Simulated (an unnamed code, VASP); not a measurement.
# RuSe2 in two plane-wave programs, part 2 of 3

One calculation is typed for both programs; each brings its own data sets and cutoff. How far apart do they land? The cell is taken from a series of VASP runs on this material, whose earlier steps may have relaxed, scaled or displaced it; both programs get it as it stands.

VASP 6.6.1 and the unnamed code.

So far: Set-up; VASP: single point, PBEsol.

## (3) the unnamed code: single point, PBEsol

Level of this step: the unnamed code beside VASP: Kohn-Sham DFT, plane waves, PBEsol (unnamed code).

The unnamed code runs on its default PAW (the set named soft_2) files.

The same cell, functional, mesh and smearing now go to the unnamed code, which takes its cutoff from its data sets.

input.yaml

```yaml
crystal:
  lattice:
    - [5.9336, 0.0, 0.0]
    - [0.0, 5.9336, 0.0]
    - [0.0, 0.0, 5.9336]
  atoms:
    - { symbol: Ru, position: [0.0, 0.0, 0.0] }
    - { symbol: Ru, position: [0.5, 0.0, 0.5] }
    - { symbol: Ru, position: [0.5, 0.5, 0.0] }
    - { symbol: Ru, position: [0.0, 0.5, 0.5] }
    - { symbol: Se, position: [0.3786884965, 0.3786884965, 0.3786884965] }
    - { symbol: Se, position: [0.1213115035, 0.6213115035, 0.8786884965] }
    - { symbol: Se, position: [0.8786884965, 0.1213115035, 0.6213115035] }
    - { symbol: Se, position: [0.6213115035, 0.8786884965, 0.1213115035] }
    - { symbol: Se, position: [0.6213115035, 0.6213115035, 0.6213115035] }
    - { symbol: Se, position: [0.8786884965, 0.3786884965, 0.1213115035] }
    - { symbol: Se, position: [0.1213115035, 0.8786884965, 0.3786884965] }
    - { symbol: Se, position: [0.3786884965, 0.1213115035, 0.8786884965] }
hamiltonian:
  xc: pbesol
  pseudopotentials: { kind: paw }
kpoints:
  mp_grid: { grid: [6, 6, 6] }
scf:
  occupations: { method: gaussian, width: 0.02 }
  n_extra_bands: 7
output:
  forces: true
  stress: true
  eigenvalues: true
  write_density: true
  write_potential: true
  elf: true
  volumetric_format: npy
```

The run is started by

```bash
$ dft run input.yaml --threads 4 --pin off --max-ram 9216MiB --backend cpu --events-out ev --progress --plain --runs-dir out
```

Numbers of over 12 decimals in the logs are rounded to 6 here.

The log of the run:

```text
scf.n_extra_bands = 7 over 96 filled bands (N_el = 192.0): the run solves 103 bands
Engine: dft, aarch64-unknown-linux-gnu
Pseudopotentials: kind: paw
Pseudopotential: Ru, paw, valence charge 16, recommended cutoff 420 eV (normal), Ru.paw
Pseudopotential: Se, paw, valence charge 16, recommended cutoff 420 eV (normal), Se.paw
Functional definition: PBEsol
  exchange = pbesol_x
  correlation = pbesol_c
Crystal: 12 atoms, lattice volume = 208.908 Å³
Basis set: ecut = 420 eV, 4067 PW (Γ), exchange–correlation on 80×80×80 points (8 copies of the dense FFT grid, shifted against one another)
Bands: 103, of which v1, the nominal top of the filled ones, is band 96 counted from 1 (95 counted from 0)
Symmetry: 24 space group operations
Space group: Pa-3 (ITA 205), of the structure as read, at distance tolerance 5.9e-5 Å
k-points: 24 of 216
Non-local potential: Ru, projectors of the file, l = 0: 3, l = 1: 2, l = 2: 2, l = 3: 1
Non-local potential: Se, projectors of the file, l = 0: 2, l = 1: 2, l = 2: 3, l = 3: 1
PAW form: soft (Blöchl's): semilocal exchange-correlation on the pseudo side does not see the compensation charge
PAW frozen core: Ru, regenerated for the run's functional, and the local potential with it (the file was generated under x = pbe(κ = 0.804, μ = 0.219515), c = pbe(β = 0.066725))
PAW frozen core: Se, regenerated for the run's functional, and the local potential with it (the file was generated under x = pbe(κ = 0.804, μ = 0.219515), c = pbe(β = 0.066725))
PAW one-centre angular grid: Ru, 590 points (default); XC on 64 Gauss nodes
PAW one-centre angular grid: Se, 590 points (default); XC on 64 Gauss nodes
Initial density: superposition of atomic densities (neutral atoms: chi_scale 0, normalization atom), corrected by the library's trained network
Initial wavefunctions: pseudopotential atomic-orbital guess
Functional: x = pbesol(κ = 0.804, μ = 0.123457), c = pbesol(β = 0.046)
SCF iter   1: F=—  HF=-66665.528723 eV  |F-HF|=—  |Δ(HF+E_count)|=         —  Δρ=5.31e-3  dr2=6.06e-2  ethr=1.77e-3  ⟨swp⟩=6.0  Hψ=8890  notcnv=0
preconditioner: auto → Resta (q_TF=auto, 2.690 Å⁻¹)  ε∞=11.5  [insulator: Δε(μ)=0.144 eV  Ē_g=7.087 eV  σ=0.020 eV  W_gap=1.00  n_scr=80 (ndim 8)  ℏωp=23.0 eV  f_vac=0.000  D(μ)=0.00/eV (n_scr^D=0)  ε∞_Penn≈11.5]
SCF iter   2: F=—  HF=-66665.520900 eV  |F-HF|=—  |Δ(HF+E_count)|=   7.82e-3  Δρ=2.09e-3  dr2=7.01e-3  ethr=3.15e-5  ⟨swp⟩=2.7  Hψ=4932  notcnv=0  defer=62
SCF iter   3: F=—  HF=-66665.520117 eV  |F-HF|=—  |Δ(HF+E_count)|=   7.83e-4  Δρ=6.56e-4  dr2=6.59e-4  ethr=3.65e-6  ⟨swp⟩=2.0  Hψ=3585  notcnv=0  defer=62
SCF iter   4: F=—  HF=-66665.520115 eV  |F-HF|=—  |Δ(HF+E_count)|=   1.73e-6  Δρ=1.24e-4  dr2=3.78e-5  ethr=3.43e-7  ⟨swp⟩=2.0  Hψ=3384  notcnv=0  defer=62
SCF iter   5: F=—  HF=-66665.520080 eV  |F-HF|=—  |Δ(HF+E_count)|=   3.50e-5  Δρ=5.72e-5  dr2=4.67e-6  ethr=1.97e-8  ⟨swp⟩=2.0  Hψ=4676  notcnv=0  defer=62
SCF iter   6: F=—  HF=-66665.520081 eV  |F-HF|=—  |Δ(HF+E_count)|=   9.80e-7  Δρ=1.20e-5  dr2=3.13e-7  ethr=2.43e-9  ⟨swp⟩=2.8  Hψ=4909  notcnv=0  defer=62
SCF iter   7: F=-66665.520081 eV  HF=-66665.520081 eV  |F-HF|=1.60e-9  |Δ(HF+E_count)|=   4.27e-8  Δρ=2.96e-6  dr2=1.29e-8  ethr=5.21e-11  ⟨swp⟩=10.0  Hψ=17274  notcnv=0
SCF 1 converged in 7 iterations: F = -66665.520081 eV  dr2 = 1.29e-8
  greatest PAW one-centre occupation: 1.000 electrons in one spin orbital (limit 2), on the Se atom at site 11 (counted from 0), in its partial waves of l = 2
SCF converged after 7 iterations
Free energy (F): -66665.520081 eV
Harris-Foulkes:  -66665.520081 eV  (|F-HF|=1.60e-9)
Internal energy: -66665.520081 eV  (E = F + TS)
E sigma→0 (E₀):  -66665.520081 eV
Fermi energy:    14.421601 eV
--- Per-component energies (eV) ---
  E_band       = -3060.266617
  E_kinetic    = 3018.917031
  E_local      = -22643.341526  (includes V_loc(G=0)·N_el)
  E_nonlocal   = -3341.461338
  E_hartree    = 10411.086280
  E_xc         = -1588.850357
  E_vxc        = -1745.942344  (∫ρ·V_xc dr)
  E_paw        = -28554.852702  (= ΣΔE_a)
  E_vpaw       = 829.397468  (= ΣTr[D̂ρ^β])
  E_aug_tail   = -0.005402  (compensation charges beyond the density's cutoff)
  E_ewald      = -23976.092855
  E_core_change = 9.080787  (= ΣΔE_core)
  E_smearing   = -0.000000  (= −TS)
  E_closure    = -0.000000  (closes the sum)
  Σ components = -66665.520081   (vs F -66665.520081, Δ=0.00e0)
--- Forces (eV/Å), atoms counted from 1 ---
  atom   1  Ru     0.00000000    -0.00000000     0.00000000
  atom   2  Ru     0.00000000    -0.00000000     0.00000000
  atom   3  Ru     0.00000000    -0.00000000    -0.00000000
  atom   4  Ru     0.00000000    -0.00000000    -0.00000000
  atom   5  Se     0.00694701     0.00694701     0.00694701
  atom   6  Se    -0.00694701    -0.00694701     0.00694701
  atom   7  Se     0.00694701    -0.00694701    -0.00694701
  atom   8  Se    -0.00694701     0.00694701    -0.00694701
  atom   9  Se    -0.00694701    -0.00694701    -0.00694701
  atom  10  Se     0.00694701     0.00694701    -0.00694701
  atom  11  Se    -0.00694701     0.00694701     0.00694701
  atom  12  Se     0.00694701    -0.00694701     0.00694701
  max |Σ_I F_I| component: 1.13e-17 eV/Å
--- Stress (GPa, compression-positive) ---
       -1.324635       0.000000       0.000000
        0.000000      -1.324635       0.000000
        0.000000       0.000000      -1.324635
  P = ⅓ Tr σ = -1.3246 GPa (-13.246 kbar)
--- Band table (eV; the first three rows and the last of 24) ---
  k-point 0: bands = [... 92 lower, 13.9688, 13.9716, 13.9716, 13.9716, 14.5177, 16.1998, 16.1998, 16.1998, ... 3 higher]
  k-point 1: bands = [... 92 lower, 13.8848, 13.9741, 14.0450, 14.0859, 14.8705, 16.0775, 16.1862, 16.2582, ... 3 higher]
  k-point 2: bands = [... 92 lower, 13.8653, 14.1092, 14.1873, 14.3218, 15.5473, 15.9034, 16.3736, 16.4021, ... 3 higher]
  k-point 23: bands = [... 92 lower, 13.5981, 13.5981, 13.5981, 13.5981, 15.9508, 15.9508, 15.9508, 15.9508, ... 3 higher]
```

Run time: 11 s. Hardware: 4 threads of Arm Neoverse V1, shared host; peak memory 0.98 GiB; 44 s of CPU time.

The run ends at a pressure of -1.32 GPa, with forces up to 0.012 eV/Å.

## (4) Differences

Known differences besides the potentials themselves: the data sets hold 192 valence electrons in the unnamed code (default PAW (the set named soft_2) files) and 104 in VASP; the cutoff is 420 eV in the unnamed code and 400 eV in VASP; the unnamed code makes its cores anew for this functional, VASP keeps those of its PBE data sets; VASP leaves aspherical gradient terms in its spheres out (LASPH is not set), the unnamed code keeps them. Total energies have different zeros and are not compared.

The two programs side by side:

```csv
quantity,unnamed code,VASP,difference
pressure (GPa),-1.32,-1.36,+0.04
gap on the k mesh (eV),0.196,0.157,+0.039
```

At this near-relaxed geometry the largest component of a force difference is 8 meV/Å. A gap on the mesh is an upper bound, since the band edges may lie between its points. The unnamed code's pressure holds a Pulay correction of 0.03 GPa; VASP's holds none.

## (5) the unnamed code: band structure, PBEsol, spin-orbit coupling

Levels along a path test the potential and the projectors away from the mesh points.

The cell is taken from a series of VASP runs on this material, whose earlier steps may have relaxed, scaled or displaced it; both programs get it as it stands.

input.yaml: that of step 3 with these lines changed.

```diff
@@ -20,8 +20,45 @@
   xc: pbesol
-  pseudopotentials: { kind: paw }
+  pseudopotentials: { kind: paw_fr }
+magnetization:
+  noncollinear: true
+  spin_orbit: true
 kpoints:
   mp_grid: { grid: [6, 6, 6] }
+  band_path:
+    path:
+      - [0.0, 0.0, 0.0]
+      - [0.0, 0.1, 0.0]
+      - [0.0, 0.2, 0.0]
+      - [0.0, 0.3, 0.0]
+      - [0.0, 0.4, 0.0]
+      - [0.0, 0.43333, 0.0]
+      - [0.0, 0.5, 0.0]
+      - [0.1, 0.5, 0.0]
+      - [0.2, 0.5, 0.0]
+      - [0.33333, 0.5, 0.0]
+      - [0.43333, 0.5, 0.0]
+      - [0.5, 0.5, 0.0]
+      - [0.36667, 0.36667, 0.0]
+      - [0.26667, 0.26667, 0.0]
+      - [0.16667, 0.16667, 0.0]
+      - [0.06667, 0.06667, 0.0]
+      - [0.03333, 0.03333, 0.03333]
+      - [0.13333, 0.13333, 0.13333]
+      - [0.23333, 0.23333, 0.23333]
+      - [0.33333, 0.33333, 0.33333]
+      - [0.46667, 0.46667, 0.46667]
+      - [0.46667, 0.5, 0.46667]
+      - [0.36667, 0.5, 0.36667]
+      - [0.23333, 0.5, 0.23333]
+      - [0.13333, 0.5, 0.13333]
+      - [0.03333, 0.5, 0.03333]
+      - [0.5, 0.5, 0.03333]
+      - [0.5, 0.5, 0.16667]
+      - [0.5, 0.5, 0.26667]
+      - [0.5, 0.5, 0.36667]
+      - [0.5, 0.5, 0.5]
+    npoints: 1
 scf:
   occupations: { method: gaussian, width: 0.02 }
-  n_extra_bands: 7
+  n_extra_bands: 24
 output:
@@ -30,5 +67 @@
   eigenvalues: true
-  write_density: true
-  write_potential: true
-  elf: true
-  volumetric_format: npy
```

The log of the run:

```text
[...]
non-collinear run that drives no moment, with spin-orbit: no starting moment large enough to seed its density (crystal.atoms[].spin), no starting occupations that ask for one, no magnetisation constraint and no magnetic field, so the semilocal B_xc is pinned to zero
Crystal: 12 atoms, lattice volume = 208.908 Å³
[...]
k-point 1: bands = [... 188 lower, 14.0606, 14.0606, 14.1347, 14.1347, 14.8738, 14.8738, 16.0820, 16.0820, ... 20 higher]
  k-point 2: bands = [... 188 lower, 14.2068, 14.2068, 14.3351, 14.3351, 15.5485, 15.5485, 15.9108, 15.9108, ... 20 higher]
  k-point 23: bands = [... 188 lower, 13.6272, 13.6272, 13.6272, 13.6272, 15.9372, 15.9372, 15.9372, 15.9372, ... 20 higher]
[key lines of the parts left out:]
SCF converged after 9 iterations
Magnetization: |M| = 0.0000 μB,  M = (+0.0000, +0.0000, +0.0000) μB
Free energy (F): -66672.950053 eV
Fermi energy:    14.429614 eV
P = ⅓ Tr σ = -1.2175 GPa (-12.175 kbar)
```

Run time: 4.3 min. Hardware: 4 threads; peak memory 3.4 GiB.

## (6) VASP: band structure, PBEsol, spin-orbit coupling

The same cell, functional, mesh and smearing now go to VASP, with its own data sets and cutoff.

INCAR

```
SYSTEM = RuSe2
PREC = Accurate
ENCUT = 400
EDIFF = 1E-06
NELM = 100
ISMEAR = 0
SIGMA = 0.02
LREAL = .FALSE.
ALGO = Normal
GGA = PS
LNONCOLLINEAR = .TRUE.
MAGMOM = 0 0 0 0 0 0 0 0 0 0 0 0 0 0 0 0 0 0 0 0 0 0 0 0 0 0 0 0 0 0 0 0 0 0 0 0
NBANDS = 128
GGA_COMPAT = .FALSE.
LASPH = .TRUE.
LSORBIT = .TRUE.
LMAXMIX = 4
LORBIT = 11
LWAVE = .FALSE.
LCHARG = .FALSE.
KPAR = 8
ISIF = 2
```

POSCAR

```
RuSe2
1.0
    5.9336000000      0.0000000000      0.0000000000
    0.0000000000      5.9336000000      0.0000000000
    0.0000000000      0.0000000000      5.9336000000
Ru Se
4 8
Direct
    0.0000000000      0.0000000000      0.0000000000
    0.5000000000      0.0000000000      0.5000000000
    0.5000000000      0.5000000000      0.0000000000
    0.0000000000      0.5000000000      0.5000000000
    0.3786884965      0.3786884965      0.3786884965
    0.1213115035      0.6213115035      0.8786884965
    0.8786884965      0.1213115035      0.6213115035
    0.6213115035      0.8786884965      0.1213115035
    0.6213115035      0.6213115035      0.6213115035
    0.8786884965      0.3786884965      0.1213115035
    0.1213115035      0.8786884965      0.3786884965
    0.3786884965      0.1213115035      0.8786884965
```

KPOINTS

```
Automatic mesh
0
Gamma
6 6 6
0 0 0
```

KPOINTS_OPT

```
Line mode
16
Line-mode
Reciprocal
  0.00000000   0.00000000   0.00000000 GAMMA
  0.00000000   0.50000000   0.00000000 X

  0.00000000   0.50000000   0.00000000 X
  0.50000000   0.50000000   0.00000000 M

  0.50000000   0.50000000   0.00000000 M
  0.00000000   0.00000000   0.00000000 GAMMA

  0.00000000   0.00000000   0.00000000 GAMMA
  0.50000000   0.50000000   0.50000000 R

  0.50000000   0.50000000   0.50000000 R
  0.00000000   0.50000000   0.00000000 X

  0.50000000   0.50000000   0.00000000 M
  0.50000000   0.50000000   0.50000000 R
```

PAW data sets: Ru_pv and Se (PBE family, release 64).

The run is started by

```bash
$ mpirun -np 8 vasp_ncl
```

The log of the run:

```text
[banner, memory and clock lines left out]
running    8 mpi-ranks, on    1 nodes
[...]
[... a notice as in an earlier step ...]

 [... a notice as in an earlier step ...]

 LDA part: xc-table for (Slater+PW92), standard interpolation
 POSCAR, INCAR and KPOINTS ok, starting setup
[...]
entering main loop
       N       E                     dE             d eps       ncg     rms          rms(c)
DAV:   1     0.854167127549E+03    0.85417E+03   -0.47854E+04  7216   0.127E+03
DAV:   2    -0.797691849252E+01   -0.86214E+03   -0.82496E+03  7072   0.359E+02
DAV:   3    -0.775401065155E+02   -0.69563E+02   -0.67336E+02  7240   0.907E+01
DAV:   4    -0.796272287617E+02   -0.20871E+01   -0.20684E+01  6960   0.151E+01
[...]
DAV:  12    -0.780110771159E+02   -0.11905E-06   -0.54759E-05  6464   0.389E-02    0.246E-02
DAV:  13    -0.780110781234E+02   -0.10075E-05   -0.64689E-06  6064   0.103E-02    0.110E-02
DAV:  14    -0.780110776577E+02    0.46568E-06   -0.30709E-06  5672   0.656E-03
   1 F= -.78011078E+02 E0= -.78011078E+02  d E =-.211888E-12  mag=     0.0000    -0.0000     0.0000
 Start KPOINTS_OPT (optional k-point list driver)
k-point batch [1-24\96]
       N       E                     dE             ncg
DAV:   1     0.680558024565E+04   -0.12951E+05     7200
DAV:   2    -0.139750423861E+05   -0.20781E+05     7104
DAV:   3    -0.156040013332E+05   -0.16290E+04     7288
DAV:   4    -0.156568723321E+05   -0.52871E+02     7016
DAV:   5    -0.156579929558E+05   -0.11206E+01     7808
DAV:   6    -0.156580306664E+05   -0.37711E-01     7728
DAV:   7    -0.156580314069E+05   -0.74051E-03     8016
DAV:   8    -0.156580314199E+05   -0.12957E-04     6216
DAV:   9    -0.156580314201E+05   -0.19048E-06     4112
[...]
k-point batch [73-96\96]
       N       E                     dE             ncg
DAV:   1     0.663280122578E+04   -0.39992E+05     7272
DAV:   2    -0.138791170556E+05   -0.20512E+05     7160
DAV:   3    -0.155706620780E+05   -0.16915E+04     7168
DAV:   4    -0.156228147436E+05   -0.52153E+02     6936
DAV:   5    -0.156238679120E+05   -0.10532E+01     7768
DAV:   6    -0.156238975414E+05   -0.29629E-01     7528
DAV:   7    -0.156238980990E+05   -0.55760E-03     8008
DAV:   8    -0.156238981106E+05   -0.11630E-04     5792
DAV:   9    -0.156238981108E+05   -0.18097E-06     4040
```

From OUTCAR (step 6):

```text
  Total       -1.6135117     -1.6135117     -1.6135117      0.0000000      0.0000000     -0.0000000
  in kB      -12.3745069    -12.3745069    -12.3745069      0.0000000      0.0000000     -0.0000000
  external PRESSURE =     -12.3745069 kB  Pullay stress =       0.0000000 kB

 POSITION                                       TOTAL-FORCE (eV/Angst)
 -----------------------------------------------------------------------------------
      0.00000      0.00000      0.00000        -0.000000      0.000000      0.000000
      2.96680      0.00000      2.96680        -0.000000      0.000000      0.000000
      2.96680      2.96680      0.00000        -0.000000      0.000000      0.000000
      0.00000      2.96680      2.96680        -0.000000      0.000000      0.000000
      2.24699      2.24699      2.24699        -0.001063     -0.001063     -0.001063
      0.71981      3.68661      5.21379         0.001063      0.001063     -0.001063
      5.21379      0.71981      3.68661        -0.001063      0.001063      0.001063
      3.68661      5.21379      0.71981         0.001063     -0.001063      0.001063
      3.68661      3.68661      3.68661         0.001063      0.001063      0.001063
      5.21379      2.24699      0.71981        -0.001063     -0.001063      0.001063
      0.71981      5.21379      2.24699         0.001063     -0.001063     -0.001063
      2.24699      0.71981      5.21379        -0.001063      0.001063     -0.001063
 -----------------------------------------------------------------------------------
    total drift:                                0.000000      0.000000      0.000000

  FREE ENERGIE OF THE ION-ELECTRON SYSTEM (eV)
  ---------------------------------------------------
[...]
1       -0.000  -0.000  -0.000  -0.000
    2        0.000   0.000   0.000   0.000
    3       -0.000  -0.000  -0.000  -0.000
    4        0.000   0.000   0.000   0.000
    5       -0.000   0.000   0.000  -0.000
    6        0.000  -0.000  -0.000   0.000
    7       -0.000   0.000   0.000  -0.000
    8        0.000  -0.000  -0.000   0.000
    9       -0.000   0.000   0.000  -0.000
   10        0.000  -0.000  -0.000   0.000
   11       -0.000   0.000   0.000  -0.000
   12        0.000  -0.000  -0.000   0.000
--------------------------------------------------
tot         -0.000   0.000  -0.000   0.000

 magnetization (y)
# of ion       s       p       d       tot
------------------------------------------
    1       -0.000  -0.000  -0.000  -0.000
    2        0.000   0.000   0.000   0.000
    3        0.000   0.000   0.000   0.000
    4       -0.000  -0.000  -0.000  -0.000
    5       -0.000   0.000   0.000  -0.000
    6        0.000  -0.000  -0.000   0.000
    7        0.000  -0.000  -0.000   0.000
    8       -0.000   0.000   0.000  -0.000
    9       -0.000   0.000   0.000  -0.000
   10        0.000  -0.000  -0.000   0.000
   11        0.000  -0.000  -0.000   0.000
   12       -0.000   0.000   0.000  -0.000
--------------------------------------------------
tot         -0.000   0.000   0.000  -0.000

 magnetization (z)
# of ion       s       p       d       tot
------------------------------------------
    1       -0.000  -0.000  -0.000  -0.000
    2       -0.000  -0.000  -0.000  -0.000
    3        0.000   0.000   0.000   0.000
    4        0.000   0.000   0.000   0.000
    5       -0.000   0.000   0.000  -0.000
    6       -0.000   0.000   0.000  -0.000
    7        0.000  -0.000  -0.000   0.000
    8        0.000  -0.000  -0.000   0.000
    9       -0.000   0.000   0.000  -0.000
   10       -0.000   0.000   0.000  -0.000
   11        0.000  -0.000  -0.000   0.000
   12        0.000  -0.000  -0.000   0.000
--------------------------------------------------
tot         -0.000  -0.000  -0.000  -0.000

[... 1 part as in an earlier step ...]

[... 2 further parts left out ...]
[key lines of the parts left out:]
E-fermi :   7.2601
```

The run ends at a pressure of -1.24 GPa, with forces up to 0.0018 eV/Å.

## Rerun: two gaps read on unlike k points

The run discussed here is from an earlier part, so its input isn't shown above.

Besides its 6×6×6 mesh, VASP's effective-mass run of RuSe2 at PBEsol was given 26 more k points in KPOINTS_OPT, and its gap of 0.157 eV was read over all of them. It found its valence top at (0, 0.413, 0), off the mesh. The unnamed code's gap is read on the mesh alone, so a comparison of the two mixes the programs' difference with one of sampling.

Below, "first run" is VASP's effective-mass run of RuSe2 at PBEsol. The rerun leaves KPOINTS_OPT out, so that both programs see the same points.

Started by `mpirun -np 8 vasp_std`, the last run ends with:

```text
DAV:  16    -0.772882888084E+02   -0.36922E-07   -0.85769E-09  1536   0.362E-04    0.253E-04
DAV:  17    -0.772882888292E+02   -0.20807E-07   -0.46839E-09  1536   0.227E-04    0.113E-04
DAV:  18    -0.772882888265E+02    0.26266E-08   -0.80726E-10  1536   0.107E-04
   1 F= -.77288289E+02 E0= -.77288289E+02  d E =-.366985E-11
```

The runs side by side:

| run | k mesh | extra k points | gap (eV) |
| --- | --- | --- | --- |
| first run | 6×6×6 | 26 | 0.157 |
| the same again | 6×6×6 | 26 | 0.157 |
| rerun | 6×6×6 | 0 | 0.188 |

The first run was on 8 MPI ranks of Intel Xeon Platinum 8488C (Sapphire Rapids), shared host. The later ones used another build of VASP 6.6.1, on AMD EPYC (Zen 4) in virtual machines on shared hosts.

On the mesh alone VASP's gap is 0.188 eV. The first run's 0.157 eV is the better estimate of the gap itself, since it saw more of the zone, but only the rerun's can be set beside the unnamed code's (differences are the unnamed code less VASP):

| gap (eV) | unnamed code | VASP, first | VASP, rerun | difference, first | difference, rerun |
| --- | --- | --- | --- | --- | --- |
| PBEsol effective-mass run | 0.196 | 0.157 | 0.188 | +0.039 | +0.008 |

For this pair, the last column replaces the difference in the gap given above, and any verdict drawn from it.

(Part 2 of 3 ends here.)

[Lines on the potential files, build, host, timing and source positions are cut from VASP's logs without a mark.]

[Logs are printed without paths, hosts, clocks, repeated set-up lines and the standing remarks that a program may print on its own settings, such as how far it seeks lower states.]

[Hosts, paths, dates, database ids (printed as entryN), source tags and the programs' standing remarks are cut or masked in the printed files.]
